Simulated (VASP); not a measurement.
The system is Al5C.

```
Al C
1.0
     0.00000    3.53836    3.53836
     3.53836    0.00000    3.53836
     3.53836    3.53836    0.00000
Al C
5 1
Cartesian
  1.7692 1.7692 1.7692
  4.4229 2.6538 2.6538
  4.4229 4.4229 4.4229
  2.6538 4.4229 2.6538
  2.6538 2.6538 4.4229
  0.0000 0.0000 0.0000
```

The cell was built by a generator and needn't be a form met in nature.

The cell isn't the ideal one: species swapped into the HoCu5 type (F-43m, No. 216).

```yaml
Program: VASP 6.6.1
Task: relaxation of cell and atoms
Functional: PBE
Potentials_or_basis: VASP PAW PBE potentials, release 64 (Al, C)
Cutoff: 600 eV
k_mesh: 4 × 4 × 4
Occupations: gaussian, width 0.1 eV
Spin: no spin polarisation
```

At the start: pressure 7.7 GPa; volume 14.77 Å³/atom.

Question: How do energy, volume and symmetry change on relaxing?

Answer: Over 5 steps the energy falls by 30.0 meV/atom and the volume is 16.13 Å³/atom (+9.3 %); space group F-43m (No. 216, to 0.05 Å).

Step by step:
| step | energy change (eV) | largest force (eV/Å) | pressure (GPa) | volume (Å³) |
| --- | --- | --- | --- | --- |
| 1 | 0.0000 | 0.1655 | 7.75 | 88.60 |
| 2 | -0.1750 | 0.0968 | -1.02 | 98.08 |
| 3 | -0.1800 | 0.0646 | 0.06 | 96.57 |
| 4 | -0.1800 | 0.0682 | -0.07 | 96.73 |
| 5 | -0.1802 | 0.0235 | -0.11 | 96.80 |

Final structure:
```cif
data_structure
_symmetry_space_group_name_H-M 'P 1'
_symmetry_Int_Tables_number 1
_cell_length_a 5.1538
_cell_length_b 5.1538
_cell_length_c 5.1538
_cell_angle_alpha 60.000
_cell_angle_beta 60.000
_cell_angle_gamma 60.000
_cell_volume 96.80
loop_
_atom_site_label
_atom_site_type_symbol
_atom_site_fract_x
_atom_site_fract_y
_atom_site_fract_z
_atom_site_occupancy
Al1 Al 0.25000 0.25000 0.25000 1
Al2 Al 0.12596 0.62468 0.62468 1
Al3 Al 0.62468 0.62468 0.62468 1
Al4 Al 0.62468 0.12596 0.62468 1
Al5 Al 0.62468 0.62468 0.12596 1
C1 C 0.00000 0.00000 0.00000 1
```

Caveat: the k mesh is coarse (spacing up to 0.38 Å⁻¹), so the values aren't converged.

The PBE cell relaxation behind this (6 atoms in its input) took 1.8 min of wall time on one MPI rank of AMD EPYC 7571. Launch command: `mpirun -np 1 vasp_std > vasp.out`. The host was shared with other jobs, which can slow a run.

Checking the settings:

There is a warning in the output of the VASP run above:

```
Your highest band is occupied at some k-points! Unless you are
performing a calculation for an insulator or semiconductor, without
unoccupied bands, you have included TOO FEW BANDS!! Please increase
the parameter NBANDS in file INCAR to ensure that the highest band
is unoccupied at all k-points. It is always recommended to include
a few unoccupied bands to accelerate the convergence of
molecular-dynamics runs (even for insulators or semiconductors),
since the presence of unoccupied bands improves wavefunction
prediction and helps to suppress 'band-crossings'.
```

With 13 bands the highest one wasn't always empty. A run without an empty band can't tell whether further states should be occupied, and if they should, its results are off.

The run was repeated with this line in the INCAR, all else as before:

```
NBANDS = 19
```

The warning no longer appears.

|  | first run | second run |
| --- | --- | --- |
| relaxed volume per atom (Å³) | 16.13 | 16.12 |
| relaxed length of the first cell vector (Å) | 5.154 | 5.153 |

Here the values hardly move, which could only be known by checking.

Both runs used VASP 6.6.1, the later one in a build with local bug fixes. The second took 54 s on one core of an Intel Xeon Platinum 8259CL, on a shared host.
